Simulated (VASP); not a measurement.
# Mg on the Ga site in GaN, part 2 of 8

Aim: the formation energy and local structure of Mg on the Ga site in GaN. The start is a cell from a database of measured crystal structures.

VASP 6.6.1, plane waves and PAW; the level of theory is named at each step.

So far. Step 2 (The host at zero pressure): The run ended after 5 ionic steps, 0.043 eV below its first step, once forces and stress met EDIFFG = -0.02. The relaxed cell has a = 3.217, c = 5.235 Å (conventional setting).

The database entry behind the starting cell differs from later determinations by our own check (about 0.3 % short, ideal inner coordinate), so it need not match the best structure at ambient conditions.

## 3. Screening in the host

Level of this step: PBEsol; plane waves and PAW (Ga, N) (VASP).

Charged cells interact with their images through the host's screening, so the correction needs its dielectric constant.

Contents of INCAR:

```
SYSTEM = GaN
PREC = Accurate
ENCUT = 400
EDIFF = 1E-08
NELM = 120
ISMEAR = 0
SIGMA = 0.05
LREAL = .FALSE.
ALGO = Normal
GGA = PS
NBANDS = 14
LWAVE = .FALSE.
LCHARG = .FALSE.
LEPSILON = .TRUE.
IBRION = 8
NSW = 1
```

Contents of POSCAR:

```
GaN
1.0
    3.2174367461      0.0000000000      0.0000000000
   -1.6087183730      2.7863819571      0.0000000000
    0.0000000000      0.0000000000      5.2348607764
Ga N
2 2
Direct
    0.6666666667      0.3333333333      0.4991642282
    0.3333333333      0.6666666667      0.9991642282
    0.6666666667      0.3333333333      0.8758357718
    0.3333333333      0.6666666667      0.3758357718
```

Contents of KPOINTS:

```
Automatic mesh
0
Gamma
6 6 3
0 0 0
```

PAW data sets: Ga and N (PBE family, release 64).

The run is started by

```sh
> export OMP_NUM_THREADS=5
> mpirun -np 1 vasp_std
```

Output:

```text
[banner, memory and clock lines left out]
running    1 mpi-ranks, on    1 nodes
 distrk:  each k-point on    1 cores,    1 groups
 distr:  one band on    1 cores,    1 groups
 Offloading initialized ...    1 GPUs detected
 POSCAR found type information on POSCAR GaN
 POSCAR found :  2 types and       4 ions
 [... a notice as in an earlier step ...]

 LDA part: xc-table for (Slater+PW92), standard interpolation
 POSCAR, INCAR and KPOINTS ok, starting setup
 FFT: planning ... GRIDC
 FFT: planning ... GRID_SOFT
 FFT: planning ... GRID
 WAVECAR not read
 entering main loop
       N       E                     dE             d eps       ncg     rms          rms(c)
DAV:   1     0.464312392354E+02    0.46431E+02   -0.62714E+03   392   0.814E+02
DAV:   2    -0.258629731094E+02   -0.72294E+02   -0.64426E+02   530   0.182E+02
DAV:   3    -0.297749595683E+02   -0.39120E+01   -0.38859E+01   518   0.452E+01
DAV:   4    -0.298057264504E+02   -0.30767E-01   -0.30763E-01   434   0.450E+00
DAV:   5    -0.298060827420E+02   -0.35629E-03   -0.35628E-03   500   0.422E-01    0.123E+01
DAV:   6    -0.262626062905E+02    0.35435E+01   -0.97793E+00   440   0.222E+01    0.524E+00
DAV:   7    -0.261999153646E+02    0.62691E-01   -0.56483E-01   428   0.538E+00    0.306E+00
DAV:   8    -0.261332709694E+02    0.66644E-01   -0.65598E-02   434   0.216E+00    0.369E-01
DAV:   9    -0.261297036858E+02    0.35673E-02   -0.79104E-03   476   0.675E-01    0.160E-01
DAV:  10    -0.261299622587E+02   -0.25857E-03   -0.90086E-04   410   0.208E-01    0.392E-02
DAV:  11    -0.261299536427E+02    0.86160E-05   -0.17487E-05   524   0.328E-02    0.180E-02
DAV:  12    -0.261299534556E+02    0.18709E-06   -0.67808E-06   410   0.199E-02    0.415E-03
DAV:  13    -0.261299533161E+02    0.13958E-06   -0.14455E-07   512   0.288E-03    0.407E-03
DAV:  14    -0.261299533543E+02   -0.38217E-07   -0.42195E-08   464   0.151E-03    0.150E-03
DAV:  15    -0.261299533731E+02   -0.18869E-07   -0.26260E-08   374   0.116E-03    0.134E-04
DAV:  16    -0.261299533768E+02   -0.36472E-08   -0.33717E-10   214   0.154E-04
 LRF_COMMUTATOR internal error: the vector H(1)-e(1) S(1) |phi(0)> is not orthogonal to |phi(0)>
   (-1.3177808136010348E-004,1.3805363102692425E-014)
 LRF_COMMUTATOR internal error: the vector H(1)-e(1) S(1) |phi(0)> is not orthogonal to |phi(0)>
   (1.4919817046789990E-004,8.2954476621210915E-015)
 LRF_COMMUTATOR internal error: the vector H(1)-e(1) S(1) |phi(0)> is not orthogonal to |phi(0)>
   (-1.2863752439203763E-004,-4.6759471294954835E-015)
 LRF_COMMUTATOR internal error: the vector H(1)-e(1) S(1) |phi(0)> is not orthogonal to |phi(0)>
   (1.1802557663235288E-004,-7.8298912492558159E-015)
 LRF_COMMUTATOR internal error: the vector H(1)-e(1) S(1) |phi(0)> is not orthogonal to |phi(0)>
   (-1.0388959999081638E-004,1.8023776915399026E-015)
 LRF_COMMUTATOR internal error: the vector H(1)-e(1) S(1) |phi(0)> is not orthogonal to |phi(0)>
   (-1.1426493340086288E-004,3.4694469519536142E-016)
 LRF_COMMUTATOR internal error: the vector H(1)-e(1) S(1) |phi(0)> is not orthogonal to |phi(0)>
   (1.4871573350826108E-004,-4.2153780466236412E-016)
 LRF_COMMUTATOR internal error: the vector H(1)-e(1) S(1) |phi(0)> is not orthogonal to |phi(0)>
   (1.0861251668339671E-004,-5.9119376061289586E-015)
 LRF_COMMUTATOR internal error: the vector H(1)-e(1) S(1) |phi(0)> is not orthogonal to |phi(0)>
   (-1.0400488768469787E-004,2.0227743091627559E-014)
 LRF_COMMUTATOR internal error: the vector H(1)-e(1) S(1) |phi(0)> is not orthogonal to |phi(0)>
   (1.0015672487261040E-004,4.2865017091386903E-015)
 LRF_COMMUTATOR internal error: the vector H(1)-e(1) S(1) |phi(0)> is not orthogonal to |phi(0)>
   (-1.4371550950226242E-004,2.3522850334245504E-014)
 LRF_COMMUTATOR internal error: the vector H(1)-e(1) S(1) |phi(0)> is not orthogonal to |phi(0)>
   (-1.4371550943664824E-004,3.7586253553989479E-014)
 LRF_COMMUTATOR internal error: the vector H(1)-e(1) S(1) |phi(0)> is not orthogonal to |phi(0)>
   (-1.3177808136010348E-004,1.3805363102692425E-014)
 LRF_COMMUTATOR internal error: the vector H(1)-e(1) S(1) |phi(0)> is not orthogonal to |phi(0)>
   (1.4919817046789990E-004,8.2954476621210915E-015)
 LRF_COMMUTATOR internal error: the vector H(1)-e(1) S(1) |phi(0)> is not orthogonal to |phi(0)>
   (-1.2863752439203763E-004,-4.6759471294954835E-015)
 LRF_COMMUTATOR internal error: the vector H(1)-e(1) S(1) |phi(0)> is not orthogonal to |phi(0)>
   (1.1802557663235288E-004,-7.8298912492558159E-015)
 LRF_COMMUTATOR internal error: the vector H(1)-e(1) S(1) |phi(0)> is not orthogonal to |phi(0)>
   (-1.0388959999081638E-004,1.8023776915399026E-015)
 LRF_COMMUTATOR internal error: the vector H(1)-e(1) S(1) |phi(0)> is not orthogonal to |phi(0)>
   (-1.1426493340086288E-004,3.4694469519536142E-016)
 LRF_COMMUTATOR internal error: the vector H(1)-e(1) S(1) |phi(0)> is not orthogonal to |phi(0)>
   (1.4871573350826108E-004,-4.2153780466236412E-016)
 LRF_COMMUTATOR internal error: the vector H(1)-e(1) S(1) |phi(0)> is not orthogonal to |phi(0)>
   (1.0861251668339671E-004,-5.9119376061289586E-015)
 LRF_COMMUTATOR internal error: the vector H(1)-e(1) S(1) |phi(0)> is not orthogonal to |phi(0)>
   (-1.0400488768469787E-004,2.0227743091627559E-014)
 LRF_COMMUTATOR internal error: the vector H(1)-e(1) S(1) |phi(0)> is not orthogonal to |phi(0)>
   (1.0015672487261040E-004,4.2865017091386903E-015)
 LRF_COMMUTATOR internal error: the vector H(1)-e(1) S(1) |phi(0)> is not orthogonal to |phi(0)>
   (-1.4371550951264647E-004,3.2626679136171788E-014)
 LRF_COMMUTATOR internal error: the vector H(1)-e(1) S(1) |phi(0)> is not orthogonal to |phi(0)>
   (-1.4371550942365863E-004,-2.3453461395206432E-015)
 LRF_COMMUTATOR internal error: the vector H(1)-e(1) S(1) |phi(0)> is not orthogonal to |phi(0)>
   (-1.3177808136010348E-004,1.3805363102692425E-014)
 LRF_COMMUTATOR internal error: the vector H(1)-e(1) S(1) |phi(0)> is not orthogonal to |phi(0)>
   (1.4919817046789990E-004,8.2954476621210915E-015)
 LRF_COMMUTATOR internal error: the vector H(1)-e(1) S(1) |phi(0)> is not orthogonal to |phi(0)>
   (-1.2863752439203763E-004,-4.6759471294954835E-015)
 LRF_COMMUTATOR internal error: the vector H(1)-e(1) S(1) |phi(0)> is not orthogonal to |phi(0)>
   (1.1802557663235288E-004,-7.8298912492558159E-015)
 LRF_COMMUTATOR internal error: the vector H(1)-e(1) S(1) |phi(0)> is not orthogonal to |phi(0)>
   (-1.0388959999081638E-004,1.8023776915399026E-015)
 LRF_COMMUTATOR internal error: the vector H(1)-e(1) S(1) |phi(0)> is not orthogonal to |phi(0)>
   (-1.1426493340086288E-004,3.4694469519536142E-016)
 LRF_COMMUTATOR internal error: the vector H(1)-e(1) S(1) |phi(0)> is not orthogonal to |phi(0)>
[...]
dielectric tensor                  component  1 :     6.616    -0.589     0.000
 Linear response to external field, progress :
  Direction:   2
       N       E                     dE             d eps       ncg     rms          rms(c)
RMM:   1    -0.705629479003E+00   -0.70563E+00   -0.36867E+00  1969   0.346E+00
RMM:   2    -0.754799628408E+00   -0.49170E-01   -0.15408E-02  1615   0.568E-01    0.143E+00
RMM:   3    -0.744701339854E+00    0.10098E-01   -0.58103E-03  1579   0.520E-01    0.821E-01
RMM:   4    -0.772508854769E+00   -0.27808E-01   -0.99379E-03  1587   0.715E-01    0.610E-02
RMM:   5    -0.774915088415E+00   -0.24062E-02   -0.23387E-04  1734   0.101E-01    0.103E-02
RMM:   6    -0.775302034981E+00   -0.38695E-03   -0.42954E-06  1756   0.139E-02    0.262E-03
RMM:   7    -0.775294102544E+00    0.79324E-05   -0.55873E-08  1761   0.183E-03    0.158E-03
RMM:   8    -0.775305355893E+00   -0.11253E-04    0.76685E-08  1746   0.144E-03    0.162E-04
RMM:   9    -0.775311814265E+00   -0.64584E-05    0.32438E-07  1670   0.280E-04    0.512E-05
RMM:  10    -0.775311730874E+00    0.83390E-07    0.91013E-08  1439   0.754E-05    0.155E-05
RMM:  11    -0.775311593287E+00    0.13759E-06    0.37738E-07   982   0.389E-05    0.396E-06
 change of polarisation eV/A/(eV/A) component  2 :    -0.280     1.457    -0.000
 dielectric tensor                  component  2 :    -1.080     6.616    -0.000
 Linear response to external field, progress :
  Direction:   3
       N       E                     dE             d eps       ncg     rms          rms(c)
RMM:   1    -0.742743879011E+00   -0.74274E+00   -0.40140E+00   788   0.336E+00
RMM:   2    -0.784938196064E+00   -0.42194E-01   -0.15882E-02   652   0.521E-01    0.143E+00
RMM:   3    -0.775125736976E+00    0.98125E-02   -0.52292E-03   628   0.499E-01    0.822E-01
RMM:   4    -0.803225883601E+00   -0.28100E-01   -0.90115E-03   619   0.692E-01    0.602E-02
RMM:   5    -0.804898741021E+00   -0.16729E-02   -0.18599E-04   688   0.871E-02    0.271E-02
RMM:   6    -0.805982035270E+00   -0.10833E-02   -0.83041E-06   674   0.236E-02    0.226E-03
RMM:   7    -0.806058125209E+00   -0.76090E-04   -0.13065E-08   693   0.228E-03    0.102E-03
RMM:   8    -0.806066938206E+00   -0.88130E-05   -0.15425E-08   673   0.136E-03    0.257E-04
RMM:   9    -0.806073491499E+00   -0.65533E-05   -0.49403E-09   634   0.316E-04    0.587E-05
RMM:  10    -0.806073354198E+00    0.13730E-06   -0.22743E-08   538   0.753E-05    0.173E-05
RMM:  11    -0.806072923918E+00    0.43028E-06   -0.30826E-13   374   0.437E-05    0.493E-06
 change of polarisation eV/A/(eV/A) component  3 :    -0.115    -0.102     1.518
 dielectric tensor                  component  3 :    -0.445    -0.394     6.854
 Linear response DOF=            4
 Linear response progress:
  Degree of freedom:   1/  4
       N       E                     dE             d eps       ncg     rms          rms(c)
RMM:   1    -0.822486926320E-02   -0.82249E-02   -0.30198E-03  3211   0.849E-01
RMM:   2    -0.785341661459E-02    0.37145E-03   -0.71536E-04  2681   0.176E-01    0.983E-02
RMM:   3    -0.766511737110E-02    0.18830E-03   -0.18923E-05  2719   0.313E-02    0.576E-02
RMM:   4    -0.747576432952E-02    0.18935E-03   -0.26342E-05  2554   0.358E-02    0.417E-03
RMM:   5    -0.747092318396E-02    0.48411E-05   -0.99863E-07  2762   0.506E-03    0.636E-04
RMM:   6    -0.746993110697E-02    0.99208E-06   -0.26628E-07  2857   0.652E-04    0.241E-04
RMM:   7    -0.746997998201E-02   -0.48875E-07    0.43229E-08  2868   0.281E-04    0.611E-05
RMM:   8    -0.746996576397E-02    0.14218E-07    0.51193E-08  2965   0.488E-05    0.245E-05
RMM:   9    -0.746996037296E-02    0.53910E-08    0.81884E-09  2879   0.240E-05    0.609E-06
 first order change of Fermi-energy   0.46578E-06
 force on displaced ion       1 direction 1 : -14.533  -0.004  -0.001
 Born effective charge ion    1 direction 1 :   2.659   0.000   0.000
 Linear response progress:
  Degree of freedom:   2/  4
       N       E                     dE             d eps       ncg     rms          rms(c)
RMM:   1    -0.171318717711E-01   -0.17132E-01    0.15404E-02  1282   0.111E+00
RMM:   2    -0.145822122802E-01    0.25497E-02   -0.11570E-03   781   0.298E-01    0.120E-01
RMM:   3    -0.141510262898E-01    0.43119E-03   -0.23150E-04   820   0.787E-02    0.691E-02
RMM:   4    -0.137791039938E-01    0.37192E-03   -0.39293E-04   878   0.778E-02    0.152E-02
RMM:   5    -0.137367737481E-01    0.42330E-04   -0.71501E-05   846   0.223E-02    0.769E-03
RMM:   6    -0.137336279098E-01    0.31458E-05   -0.56697E-06   846   0.485E-03    0.117E-03
RMM:   7    -0.137335637368E-01    0.64173E-07   -0.45700E-07   858   0.128E-03    0.441E-04
RMM:   8    -0.137341915864E-01   -0.62785E-06   -0.88359E-07   842   0.498E-04    0.710E-05
RMM:   9    -0.137340764439E-01    0.11514E-06   -0.13727E-07   888   0.745E-05    0.282E-05
RMM:  10    -0.137340459226E-01    0.30521E-07    0.27286E-08   863   0.396E-05    0.599E-06
RMM:  11    -0.137340448921E-01    0.10305E-08    0.86129E-09   883   0.726E-06    0.253E-06
 first order change of Fermi-energy   0.60140E+00
 force on displaced ion       1 direction 3 :  -0.000   0.000 -21.346
 Born effective charge ion    1 direction 3 :   0.000  -0.000   2.804
 Linear response progress:
  Degree of freedom:   3/  4
       N       E                     dE             d eps       ncg     rms          rms(c)
RMM:   1    -0.226432866408E+00   -0.22643E+00    0.18674E-01  3047   0.309E+00
RMM:   2    -0.227931817282E+00   -0.14990E-02   -0.47757E-03  2495   0.443E-01    0.147E-01
RMM:   3    -0.228731898036E+00   -0.80008E-03   -0.40992E-04  2470   0.133E-01    0.803E-02
RMM:   4    -0.229902977362E+00   -0.11711E-02   -0.32418E-04  2352   0.112E-01    0.185E-02
RMM:   5    -0.229864440187E+00    0.38537E-04   -0.13691E-05  2790   0.235E-02    0.191E-03
RMM:   6    -0.229858234349E+00    0.62058E-05   -0.51225E-07  2875   0.263E-03    0.917E-04
RMM:   7    -0.229854275330E+00    0.39590E-05   -0.14083E-07  2851   0.975E-04    0.813E-05
RMM:   8    -0.229854948507E+00   -0.67318E-06    0.30438E-08  2987   0.119E-04    0.507E-05
RMM:   9    -0.229854918984E+00    0.29523E-07    0.29703E-08  2924   0.493E-05    0.122E-05
RMM:  10    -0.229854874121E+00    0.44863E-07   -0.10204E-08  3002   0.175E-05    0.295E-06
RMM:  11    -0.229854885463E+00   -0.11343E-07   -0.35851E-09  2811   0.697E-06    0.676E-07
RMM:  12    -0.229854885268E+00    0.19536E-09    0.28194E-09  2130   0.376E-06    0.290E-07
 first order change of Fermi-energy  -0.17591E-04
 force on displaced ion       3 direction 1 : -14.651  -0.001   0.001
 Born effective charge ion    3 direction 1 :  -2.743   0.000  -0.000
 Linear response progress:
  Degree of freedom:   4/  4
       N       E                     dE             d eps       ncg     rms          rms(c)
RMM:   1    -0.242092554692E+00   -0.24209E+00    0.19771E-01   904   0.307E+00
RMM:   2    -0.242352085211E+00   -0.25953E-03   -0.38803E-03   744   0.418E-01    0.165E-01
RMM:   3    -0.242848752787E+00   -0.49667E-03   -0.84042E-04   731   0.162E-01    0.885E-02
RMM:   4    -0.243700015232E+00   -0.85126E-03   -0.39661E-04   768   0.101E-01    0.289E-02
RMM:   5    -0.243792596917E+00   -0.92582E-04   -0.93369E-06   816   0.186E-02    0.919E-03
RMM:   6    -0.243826408639E+00   -0.33812E-04   -0.12534E-06   825   0.665E-03    0.150E-03
RMM:   7    -0.243820850220E+00    0.55584E-05   -0.15614E-07   824   0.212E-03    0.511E-04
RMM:   8    -0.243817993752E+00    0.28565E-05   -0.12530E-07   824   0.881E-04    0.207E-04
RMM:   9    -0.243818442161E+00   -0.44841E-06   -0.19197E-07   869   0.213E-04    0.250E-05
RMM:  10    -0.243818493628E+00   -0.51468E-07   -0.12295E-09   880   0.297E-05    0.118E-05
RMM:  11    -0.243818545788E+00   -0.52160E-07   -0.64330E-12   868   0.165E-05    0.198E-06
RMM:  12    -0.243818537968E+00    0.78206E-08    0.51176E-09   730   0.460E-06    0.943E-07
 first order change of Fermi-energy  -0.60141E+00
 force on displaced ion       3 direction 3 :   0.000  -0.000 -18.906
 Born effective charge ion    3 direction 3 :  -0.000   0.000  -2.886
 Born effective charges drift removed
 Linear response finished
```

The job ended after 2.7 min (1 × NVIDIA H100 80GB HBM3, 81559 MiB with 1 MPI rank of AMD EPYC 7R13 (Zen 3), card shared with another run, shared host; peak memory 1.7 GiB).

## Rerun: too coarse a k mesh for the dielectric tensor

The dielectric tensor of the dielectric run in step 3 comes from a 6×6×3 mesh. It converges far more slowly with the k mesh than the energy does, because the transitions with the least energy weigh most and often lie in a small part of the zone. VASP doesn't warn of that, so only denser meshes can show it.

The rerun has a denser mesh (without the modes, to save time). Changes to INCAR:

```diff
-IBRION = 8
-NSW = 1
```

KPOINTS:

```
Automatic mesh
0
Gamma
18 18 9
0 0 0
```

VASP rounds the bands to 16 for these ranks. The runs side by side:

| run | k mesh | ε∞ xx | ε∞ zz | wall time |
| --- | --- | --- | --- | --- |
| first run | 6×6×3 | 6.616 | 6.854 | 2.7 min |
| the same again | 6×6×3 | 6.616 | 6.854 | 46 s |
| test | 9×9×5 | 5.904 | 6.084 | 37 s |
| test | 12×12×6 | 5.808 | 6.001 | 58 s |
| rerun | 18×18×9 | 5.780 | 5.952 | 2.4 min |

The last two rows agree within 0.049 in ε∞, so these results are converged in this setting to about that. The first run was on 1 × NVIDIA H100 80GB HBM3 (shared with other runs) with 1 MPI rank × 5 threads of AMD EPYC 7R13 (Zen 3), shared host. The new runs used another build of VASP 6.6.1, on 16 MPI ranks of AMD EPYC (Zen 3) in a virtual machine, shared host.

ε∞ xx goes from 6.616 to 5.780 (-12.6 %) and ε∞ zz goes from 6.854 to 5.952 (-13.2 %). The new values replace the first ones. The other numbers above are still those of the first settings.

[end of part 2 of 8]

[Lines on the potential files, build, host, timing and source positions are cut from VASP's logs without a mark.]

[Logs are printed without paths, hosts, clocks, repeated set-up lines and the standing remarks that a program may print on its own settings, such as how far it seeks lower states.]

[Hosts, paths, dates, database ids (printed as entryN), source tags and the programs' standing remarks are cut or masked in the printed files.]

[In band tables of VASP the shares of atoms and orbitals are scaled to a sum of 1 inside the atoms' spheres.]

[Runs that stopped without an error message from VASP are left out.]
